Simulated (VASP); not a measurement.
# GaAs (Imm2) in VASP: G0W0 quasiparticle levels with PBEsol

Aim: the G0W0 quasiparticle levels of GaAs with PBEsol.

All numbers are computed with VASP 6.6.1; they aren't measurements. Logs are shortened: lines on timing, memory, paths and dates and some standing lists are left out, and cuts for length are marked.

## (1) The cell of the first run

It takes space group Imm2 (No. 44, orthorhombic). The conventional cell has a = 3.962 Å, b = 4.025 Å, c = 5.603 Å, α = 90.00°, β = 90.00°, γ = 90.00°. Within 3.2 Å of Ga (site symmetry mm2) lie 4 As at 2.43 to 2.44 Å. Within 3.2 Å of As (site symmetry mm2) lie 4 Ga at 2.43 to 2.44 Å.

## (2) G0W0 quasiparticle levels, PBEsol

POSCAR reads:

```
GaAs
1.0
    0.0223259327      2.8237427600      2.8014168273
    2.8237427600      0.0223259327      2.8014168273
    2.8460686927      2.8460686927      0.0000000000
Ga As
1 1
Direct
    0.0011694798      0.0011694798     -0.0011694798
    0.2488305202      0.2488305202      0.2511694798
```

INCAR.step1 reads:

```
SYSTEM = GaAs
  PREC = Accurate
  ENCUT = 500
  EDIFF = 1E-8
  ISMEAR = 0
  SIGMA = 0.01
  LREAL = .FALSE.
  LASPH = .TRUE.
  NELM = 100
  ALGO = Normal
  LWAVE = .TRUE.
  LCHARG = .FALSE.
  GGA = PS
```

INCAR.step2 reads:

```
SYSTEM = GaAs
  PREC = Accurate
  ENCUT = 500
  EDIFF = 1E-8
  ISMEAR = 0
  SIGMA = 0.01
  LREAL = .FALSE.
  LASPH = .TRUE.
  NELM = 1
  ALGO = Exact
  LWAVE = .TRUE.
  LCHARG = .FALSE.
  GGA = PS
  NBANDS = 110
  LOPTICS = .TRUE.
  ISTART = 1
```

INCAR.step3 reads:

```
SYSTEM = GaAs
  PREC = Accurate
  ENCUT = 500
  EDIFF = 1E-8
  ISMEAR = 0
  SIGMA = 0.01
  LREAL = .FALSE.
  LASPH = .TRUE.
  ALGO = EVGW0
  LWAVE = .FALSE.
  LCHARG = .FALSE.
  GGA = PS
  NELMGW = 1
  NBANDS = 110
  ENCUTGW = 100.0
  NOMEGA = 48
  PRECFOCK = Fast
  ISTART = 1
  NBANDSGW = 17
```

KPOINTS reads:

```
Automatic mesh
0
G
  4 4 4
  0 0 0
```

Potentials or basis: VASP PAW PBE potentials, release 64 (Ga_d_GW, As_GW).

Started as:

```console
> cat potpaw_PBE.64/Ga_d_GW/POTCAR potpaw_PBE.64/As_GW/POTCAR > POTCAR
> cp INCAR.step1 INCAR
> mpirun -np 1 vasp_std > vasp.out
> cp INCAR.step2 INCAR
> mpirun -np 1 vasp_std > vasp.out
> cp INCAR.step3 INCAR
> mpirun -np 1 vasp_std > vasp.out
```

OUTCAR:

```text
SYSTEM = GaAs
   PREC = Accurate
   ENCUT = 500
   EDIFF = 1E-8
   ISMEAR = 0
   LREAL = .FALSE.
   LASPH = .TRUE.
   GGA = PS
   NELMGW = 1
   ENCUTGW = 100.0
   PRECFOCK = Fast
   ISTART = 1

 ion  position               nearest neighbor table
   1  0.001  0.001  0.999-   2 2.43   2 2.43   2 2.44   2 2.44
   2  0.249  0.249  0.251-   1 2.43   1 2.43   1 2.44   1 2.44

  LATTYP: Found a body centered orthorhombic cell.
 ALAT       =     3.9618016710
 B/A-ratio  =     1.0159390295
 C/A-ratio  =     1.4142135624

  Lattice vectors:

 A1 = (   2.8237427600,   0.0223259327,  -2.8014168273)
 A2 = (  -2.8237427600,  -0.0223259327,  -2.8014168273)
 A3 = (   0.0223259327,   2.8237427600,   2.8014168273)

Analysis of symmetry for initial positions (statically):
=====================================================================
 Subroutine PRICEL returns:
 Original cell was already a primitive cell.

 Routine SETGRP: Setting up the symmetry group for a
 body centered orthorhombic supercell.

 Subroutine GETGRP returns: Found  4 space group operations
 (whereof  4 operations were pure point group operations)
 out of a pool of  8 trial point group operations.

The static configuration has the point symmetry C_2v.

Analysis of symmetry for dynamics (positions and initial velocities):
=====================================================================
 Subroutine PRICEL returns:
 Original cell was already a primitive cell.

 Routine SETGRP: Setting up the symmetry group for a
 body centered orthorhombic supercell.

 Subroutine GETGRP returns: Found  4 space group operations
 (whereof  4 operations were pure point group operations)
 out of a pool of  8 trial point group operations.

The dynamic configuration has the point symmetry C_2v.

 Subroutine INISYM returns: Found  4 space group operations
 (whereof  4 operations are pure point group operations),
 and found     1 'primitive' translations

----------------------------------------------------------------------------------------

                                     Primitive cell

  volume of cell :      44.6715

  direct lattice vectors                    reciprocal lattice vectors
     0.022325933  2.823742760  2.801416827    -0.178481115  0.178481115  0.178481115
     2.823742760  0.022325933  2.801416827     0.178481115 -0.178481115  0.178481115
     2.846068693  2.846068693  0.000000000     0.175680932  0.175680932 -0.178481115

  length of vectors
     3.977682474  3.977682474  4.024948945     0.309138360  0.309138360  0.305913531

  position of ions in fractional coordinates (direct lattice)
     0.001169480  0.001169480  0.998830520
     0.248830520  0.248830520  0.251169480

  ion indices of the primitive-cell ions
   primitive index   ion index
                 1           1
                 2           2

----------------------------------------------------------------------------------------

 KPOINTS: Automatic mesh

Automatic generation of k-mesh.
 Grid dimensions read from file:
 generate k-points for:    4    4    4

 Generating k-lattice:

  Cartesian coordinates                     Fractional coordinates (reciprocal lattice)
    -0.044620279  0.044620279  0.044620279     0.250000000 -0.000000000  0.000000000
     0.044620279 -0.044620279  0.044620279    -0.000000000  0.250000000  0.000000000
     0.043920233  0.043920233 -0.044620279    -0.000000000 -0.000000000  0.250000000

  Length of vectors
     0.077284590  0.077284590  0.076478383

  Shift w.r.t. Gamma in fractional coordinates (k-lattice)
     0.000000000  0.000000000  0.000000000

 Subroutine IBZKPT returns following result:
 ===========================================

 Found     18 irreducible k-points:

 Following reciprocal coordinates:
            Coordinates               Weight
  0.000000  0.000000  0.000000      1.000000
  0.250000  0.000000  0.000000      4.000000
  0.500000  0.000000  0.000000      2.000000
  0.250000  0.250000  0.000000      2.000000
  0.500000  0.250000  0.000000      4.000000
 -0.250000  0.250000  0.000000      2.000000
[... 10 lines left out ...]
  0.250000  0.250000  0.500000      2.000000
 -0.250000  0.250000  0.500000      2.000000
   k-points           NKPTS =     18   k-points in BZ     NKDIM =     64   number of bands    NBANDS=    110
   number of dos      NEDOS =    301   number of ions     NIONS =      2
   total plane-waves  NPLWV =  27000
   dimension x,y,z NGX =    30 NGY =   30 NGZ =   30
   dimension x,y,z NGXF=    60 NGYF=   60 NGZF=   60
   ions per type =               1   1
   NGX,Y,Z   is equivalent  to a cutoff of  12.54, 12.54, 12.39 a.u.
   NGXF,Y,Z  is equivalent  to a cutoff of  25.08, 25.08, 24.78 a.u.
 SYSTEM =  GaAs
   PREC   = accura    normal or accurate (medium, high low for compatibility)
   ISTART =      1    job   : 0-new  1-cont  2-samecut
   ICHARG =      0    charge: 1-file 2-atom 10-const
   ISPIN  =      1    spin polarized calculation?
   LNONCOLLINEAR =      F non collinear calculations
   LSORBIT =      F    spin-orbit coupling
   LASPH  =      T    aspherical Exc in radial PAW
   ENCUT  =  500.0 eV  36.75 Ry    6.06 a.u.   7.25  7.25  7.34*2*pi/ulx,y,z
   NELM   =     60;   NELMIN=  2; NELMDL=  0     # of ELM steps
   EDIFF  = 0.1E-07   stopping-criterion for ELM
   LREAL  =      F    real-space projection
   EDIFFG = 0.1E-06   stopping-criterion for IOM
   NSW    =      0    number of steps for IOM
   IBRION =     -1    ionic relax: 0-MD 1-quasi-New 2-CG
   NFREE  =      0    steps in history (QN), initial steepest desc. (CG)
   ISIF   =      0    stress and relaxation
   ISYM   =      3    0-nonsym 1-usesym 2-fastsym
   POTIM  = 0.5000    time-step for ionic-motion
   TEBEG  =    0.0;   TEEND  =   0.0 temperature during run
   PSTRESS=    0.0 pullay stress
   NELECT =      18.0000    total number of electrons
   NUPDOWN=      -1.0000    fix difference up-down
   EMIN   =  10.00;   EMAX   =-10.00  energy-range for DOS
   EFERMI =   0.00;   METHOD = LEGACY
   ISMEAR =     0;   SIGMA  =   0.01  broadening in eV -4-tet -1-fermi 0-gaus
   EFERMI_NEDOS =   21; number of points for ismear=-14 and -15
   IALGO  =     38    algorithm
   IMIX   =      4    mixing-type and parameters
     AMIX     =   0.40;   BMIX     =  1.00
     AMIX_MAG =   1.60;   BMIX_MAG =  1.00
  volume/ion in A,a.u.               =      22.34       150.73
  Fermi-wavevector in a.u.,A,eV,Ry     =   1.209174  2.285007 19.893095  1.462101
  Thomas-Fermi vector in A             =   2.344759
   LORBIT       =      0    0 simple, 1 ext, 2 COOP (PROOUT), +10 PAW based schemes
   GGA     = PS    functional components
   LHFCALC =     T    Hartree Fock is set to
   PRECFOCK=fast      Normal, Fast or Accurate (Low or Medium for compatibility)
   ENCUT4O =  -1.0   cutoff for four orbital integrals eV
   NKREDX  =     1    reduce k-point grid by
   NKREDY  =     1    reduce k-point grid by
   NKREDZ  =     1    reduce k-point grid by
   AEXX    =    1.0000 exact exchange contribution
   HFSCREEN=    0.0000 screening length (either q_TF or 0.3 A-1)
   HFSCREENC=   0.0000 screening length for correlation (either q_TF or 0.3 A-1)
   ENCUTFOCK=  -1.0 apply spherical cutoff to Coloumb kernel
   IVDW    =     0    specifies the selected vdW correction
   LEPSILON=     F    determine dielectric tensor
   LRPA    =     F    only Hartree local field effects (RPA)
   LRPAFORCE           =     F    calculate RPA forces
   ENCUTGW             = 100.0    cutoff for response function in eV
   ENCUTGWSOFT         =  80.0    soft cutoff for Coulomb kernel in GW response function in eV
   ENCUTLF             =  -1.0    cutoff for local field effects
   NELMGW              =     1    number of iterations in solving QP/BSE equation
   NELMHF              =     1    number of iterations in the inner HF iteration
   NKREDLFX            =     1    NKREDLFY  =   1   NKREDLFZ  =   1
 non-spin polarized calculation
 Gauss-broadening in eV      SIGMA  =   0.01
  energy-cutoff  :      500.00
  volume of cell :       44.67
 maximum number of plane-waves:      1151
 NGX is ok and might be reduce to    30
  NGX = 16; NGY = 16; NGZ = 16
   NGX = 15   NGY = 15   NGZ = 15
 maximum number of plane-waves:       113
 NGX is ok and might be reduce to    14

 QP shifts <psi_nk| G(iteration)W_0 |psi_nk>: iteration 1
 for sc-GW calculations column KS-energies equals QP-energies in previous step
 and V_xc(KS)=  KS-energies - (<T + V_ion + V_H > + <T+V_H+V_ion>^1  + <V_x>^1)

 k-point   1 :       0.0000    0.0000    0.0000
  band No.  KS-energies  QP-energies   sigma(KS)   V_xc(KS)     V^pw_x(r,r')   Z            occupation Imag(sigma)

      1     -10.9830     -13.5809     -25.5092     -21.6727     -35.0041       0.6771       2.0000       0.2878
      2     -10.9830     -13.5809     -25.5092     -21.6727     -35.0041       0.6771       2.0000       0.2878
      3     -10.9830     -13.5809     -25.5092     -21.6727     -35.0041       0.6771       2.0000       0.2878
      4     -10.9018     -13.5265     -25.6430     -21.7762     -35.1180       0.6788       2.0000       0.2565
      5     -10.9018     -13.5265     -25.6430     -21.7762     -35.1180       0.6788       2.0000       0.2565
      6      -8.9646      -9.2476     -11.7013     -11.2597     -18.1200       0.6409       2.0000       0.9942
[... 9 lines left out ...]
     16      14.0373      14.0878      -9.9192      -9.9864      -4.5237       0.7519       0.0000      -0.3201
     17      15.1921      15.1636      -8.0330      -7.9952      -2.2426       0.7526       0.0000      -0.4732

 k-point   2 :       0.2500    0.0000    0.0000
  band No.  KS-energies  QP-energies   sigma(KS)   V_xc(KS)     V^pw_x(r,r')   Z            occupation Imag(sigma)

      1     -11.0289     -13.5625     -25.1796     -21.4298     -34.6330       0.6757       2.0000       0.3054
      2     -10.9710     -13.5723     -25.5343     -21.6950     -35.0315       0.6775       2.0000       0.2859
      3     -10.9710     -13.5723     -25.5343     -21.6950     -35.0315       0.6775       2.0000       0.2859
      4     -10.9011     -13.5250     -25.6418     -21.7769     -35.1202       0.6789       2.0000       0.2565
      5     -10.9011     -13.5250     -25.6418     -21.7769     -35.1202       0.6789       2.0000       0.2565
      6      -8.2453      -8.5785     -12.1468     -11.6445     -18.3614       0.6634       2.0000       0.9438
[... 9 lines left out ...]
     16      12.8860      12.9077      -9.2418      -9.2705      -3.9900       0.7567       0.0000      -0.2832
     17      15.8089      15.9918      -8.8918      -9.1354      -2.9384       0.7507       0.0000      -0.5176

 k-point   3 :       0.5000    0.0000    0.0000
  band No.  KS-energies  QP-energies   sigma(KS)   V_xc(KS)     V^pw_x(r,r')   Z            occupation Imag(sigma)

      1     -11.0679     -13.5604     -24.9793     -21.2833     -34.4093       0.6744       2.0000       0.3158
      2     -10.9626     -13.5649     -25.5472     -21.7062     -35.0423       0.6775       2.0000       0.2839
      3     -10.9626     -13.5649     -25.5472     -21.7062     -35.0423       0.6775       2.0000       0.2839
      4     -10.8970     -13.5234     -25.6532     -21.7901     -35.1396       0.6799       2.0000       0.2580
      5     -10.8970     -13.5234     -25.6532     -21.7901     -35.1396       0.6799       2.0000       0.2580
      6      -7.1143      -7.4652     -12.7893     -12.2716     -18.6480       0.6778       2.0000       0.8229
[... 9 lines left out ...]
     16      15.8269      15.9955      -9.5978      -9.8236      -3.5580       0.7463       0.0000      -0.5317
     17      16.4005      16.8016     -10.0294     -10.5705      -3.7311       0.7414       0.0000      -0.6423

 k-point   4 :       0.2500    0.2500    0.0000
  band No.  KS-energies  QP-energies   sigma(KS)   V_xc(KS)     V^pw_x(r,r')   Z            occupation Imag(sigma)

      1     -11.0484     -13.5684     -25.1228     -21.3902     -34.5746       0.6751       2.0000       0.3086
      2     -10.9581     -13.5669     -25.5702     -21.7236     -35.0709       0.6782       2.0000       0.2843
      3     -10.9581     -13.5669     -25.5702     -21.7236     -35.0709       0.6782       2.0000       0.2843
      4     -10.9149     -13.5240     -25.5957     -21.7381     -35.0653       0.6764       2.0000       0.2583
      5     -10.8941     -13.5221     -25.6529     -21.7894     -35.1363       0.6802       2.0000       0.2562
      6      -8.0071      -8.3393     -12.2046     -11.7073     -18.3384       0.6680       2.0000       0.9270
[... 247 lines left out ...]
      2     -10.9312     -13.5546     -25.6321     -21.7782     -35.1404       0.6807       2.0000       0.2814
      3     -10.9312     -13.5546     -25.6321     -21.7782     -35.1404       0.6807       2.0000       0.2814
      4     -10.9281     -13.5294     -25.5451     -21.7000     -35.0127       0.6765       2.0000       0.2622
      5     -10.8885     -13.5180     -25.6632     -21.8035     -35.1537       0.6813       2.0000       0.2558
      6      -6.3903      -6.6971     -12.9025     -12.4570     -18.5127       0.6887       2.0000       0.7570
[... 9 lines left out ...]
     16      17.2224      17.2811     -10.0313     -10.1097      -4.1084       0.7471       0.0000      -0.5819
     17      17.3121      17.5452     -10.0062     -10.3200      -3.8754       0.7429       0.0000      -0.6270

 k-point  17 :       0.2500    0.2500    0.5000
  band No.  KS-energies  QP-energies   sigma(KS)   V_xc(KS)     V^pw_x(r,r')   Z            occupation Imag(sigma)

      1     -11.0600     -13.5562     -25.0206     -21.3219     -34.4620       0.6749       2.0000       0.3148
      2     -10.9577     -13.5656     -25.5667     -21.7203     -35.0655       0.6780       2.0000       0.2834
      3     -10.9577     -13.5656     -25.5667     -21.7203     -35.0655       0.6780       2.0000       0.2834
      4     -10.9026     -13.5199     -25.6308     -21.7720     -35.1104       0.6783       2.0000       0.2567
      5     -10.9026     -13.5199     -25.6308     -21.7720     -35.1104       0.6783       2.0000       0.2567
      6      -7.3143      -7.6551     -12.5630     -12.0587     -18.4755       0.6758       2.0000       0.8465
[... 9 lines left out ...]
     16      16.4164      16.6514      -9.5342      -9.8494      -3.4122       0.7455       0.0000      -0.5955
     17      17.0241      17.1091      -8.4097      -8.5229      -2.5360       0.7512       0.0000      -0.5399

 k-point  18 :      -0.2500    0.2500    0.5000
  band No.  KS-energies  QP-energies   sigma(KS)   V_xc(KS)     V^pw_x(r,r')   Z            occupation Imag(sigma)

      1     -11.0843     -13.5615     -24.9582     -21.2774     -34.3973       0.6730       2.0000       0.3185
      2     -10.9505     -13.5680     -25.5908     -21.7393     -35.0902       0.6796       2.0000       0.2798
      3     -10.9366     -13.5491     -25.5956     -21.7490     -35.0988       0.6792       2.0000       0.2806
      4     -10.9119     -13.5295     -25.6133     -21.7555     -35.0915       0.6785       2.0000       0.2589
      5     -10.8982     -13.5194     -25.6400     -21.7809     -35.1237       0.6792       2.0000       0.2562
      6      -6.3252      -6.6382     -13.0376     -12.5839     -18.6522       0.6900       2.0000       0.7431
[... 9 lines left out ...]
     16      17.0853      17.2556      -9.5044      -9.7316      -3.4158       0.7497       0.0000      -0.6387
     17      17.5048      17.7109      -9.9119     -10.1892      -3.6118       0.7432       0.0000      -0.6403
```

Run time: 4.4 min. Hardware: 1 thread of AMD EPYC 9R45 (Zen 5), shared host; peak memory 0.62 GiB.

Results:

```
Quasiparticle gap                                   : 1.41 eV
Least direct quasiparticle gap                      : 1.41 eV
Band gap of the starting levels on the mesh         : 0.46 eV
Least direct gap of the starting levels on the mesh : 0.46 eV
```

Caveat: the k points lie up to 0.49 Å⁻¹ apart; screening cutoff and mesh are small and nothing is extrapolated, so the quasiparticle values aren't converged.

Refining the calculation:

There is a warning in the output of the VASP run above:

```
Automatic setting of frequency mesh for GW failed. Frequency mesh
properly not suitable for determining QP energies. Consider
increasing number of kpoints.
```

The frequency grid, with NOMEGA = 48 and OMEGAMAX left to VASP, is too coarse for a Kohn–Sham gap of 0.46 eV. The warning speaks of k-points, but it appears when OMEGAMAX/NOMEGA is more than about half the Kohn–Sham gap, and a denser frequency grid ends it on the same k mesh.

The run was repeated with these lines in the INCAR, all else as before:

```
NOMEGA = 144
OMEGAMAX = 30
```

The warning no longer appears. A third run, with NOMEGA = 240, tests whether that is enough.

|  | first run | second run | third run |
| --- | --- | --- | --- |
| quasiparticle gap (eV) | 1.41 | 1.40 | 1.38 |

Here the coarse grid did little harm: the three gaps lie within 0.03 eV. That could only be known by checking. The k mesh, the bands and the response cutoff are unchanged, so this says nothing about their convergence.

All runs used VASP 6.6.1, the later ones in a build with local bug fixes that don't change this comparison. The second took 189 s on one core of an Intel Xeon 6975P-C, on a shared host.
